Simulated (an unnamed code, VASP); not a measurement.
**MgO: VASP beside the unnamed code**

INCAR

```
SYSTEM = MgO
  PREC = Accurate
  ENCUT = 600
  EDIFF = 1E-6
  ISMEAR = 0
  SIGMA = 0.05
  LREAL = .False.
  LASPH = .True.
  NELM = 120
  ALGO = Normal
  ISIF = 2
  LWAVE = .False.
  LCHARG = .False.
  GGA = CA
  NBANDS = 24
  GGA_COMPAT = .False.
```

KPOINTS

```
regular mesh
0
Gamma
  9 9 6
  0 0 0
```

Contents of POSCAR:

```
MgO
1.0
    3.3077869865      0.0000000000      0.0000000000
   -1.6538934933      2.8646275606      0.0000000000
    0.0000000000      0.0000000000      4.9828816700
Mg O
2 2
Direct
    0.3333333333      0.6666666667      0.0021597400
    0.6666666667      0.3333333333      0.5021597400
    0.3333333333      0.6666666667      0.4024402600
    0.6666666667      0.3333333333      0.9024402600
```

Input for the unnamed code:

```yaml
crystal:
  lattice:
    - [3.3077869865, 0.0, 0.0]
    - [-1.6538934933, 2.8646275606, 0.0]
    - [0.0, 0.0, 4.98288167]
  atoms:
    - { symbol: Mg, position: [0.3333333333, 0.6666666667, 0.00215974] }
    - { symbol: Mg, position: [0.6666666667, 0.3333333333, 0.50215974] }
    - { symbol: O, position: [0.3333333333, 0.6666666667, 0.40244026] }
    - { symbol: O, position: [0.6666666667, 0.3333333333, 0.90244026] }
basis:
  ecutwfc: 420
kpoints:
  mp_grid: { grid: [9, 9, 6] }
hamiltonian:
  xc: lda
scf:
  occupations: { method: gaussian, width: 0.05 }
output:
  forces: true
  stress: true
  eigenvalues: true
```

Alike in both runs: task single point; functional LDA; k mesh 9 × 9 × 6; occupations gaussian, width 0.05 eV; no spin polarisation.

|  | VASP | unnamed code |
| --- | --- | --- |
| version | VASP 6.6.1 | unnamed code |
| potentials or method | VASP PAW LDA potentials, release 64 (Mg_sv, O), cutoff 600 eV | scalar-relativistic, plane waves, PAW |
| valence electrons in the cell | 32 | 32 |

VASP gave:

```
gap on the k mesh at the Fermi level (eV) : 3.37
least direct gap on the mesh (eV)         : 3.37
rms of the force components (eV/Å)        : 0.019
```

Problem. Estimate the unnamed code's values.

Solution. gap on the k mesh at the Fermi level (eV): 3.36; least direct gap on the mesh (eV): 3.36; rms of the force components (eV/Å): 0.023.

LDA's correlation is that of Perdew and Zunger in VASP and of Perdew and Wang (1992) in the unnamed code. Atom by atom the forces differ by 0.004 eV/Å (rms over components).

Noted on VASP's run: the cutoff is short for stress, so the pressure is rough.

A second look at the settings:

There is a fault in the input of the VASP run above. ENCUT = 600 eV leaves little margin over the default cutoff (ENMAX) of the Mg_sv potential. An incomplete basis shows most in the stress, where it acts as a false pressure (Pulay stress), and so also in a relaxed cell. The usual choice for stresses is about 1.3 times the largest ENMAX.

So the calculation was run again with this line in the INCAR, and nothing else changed:

```
ENCUT = 650
```

|  | first run | second run |
| --- | --- | --- |
| pressure (GPa) | -4.03 | -4.34 |
| gap on the k mesh (eV) | 3.37 | 3.37 |
| largest force on an atom (eV/Å) | 0.032 | 0.030 |

With the change the pressure falls by 0.31 GPa. As far as this setting goes, the second run's values are the better ones. The other settings and the input cell are as before, and weren't tested.

Both runs used VASP 6.6.1, the later one in a build with local bug fixes that don't change this comparison.

Launch commands:

- VASP: `mpirun -np 1 vasp_std > vasp.out`
- unnamed code: `dft run input.yaml --threads 1 --pin off --max-ram 1228MiB --backend cpu --events-out ev --progress --plain --runs-dir out`
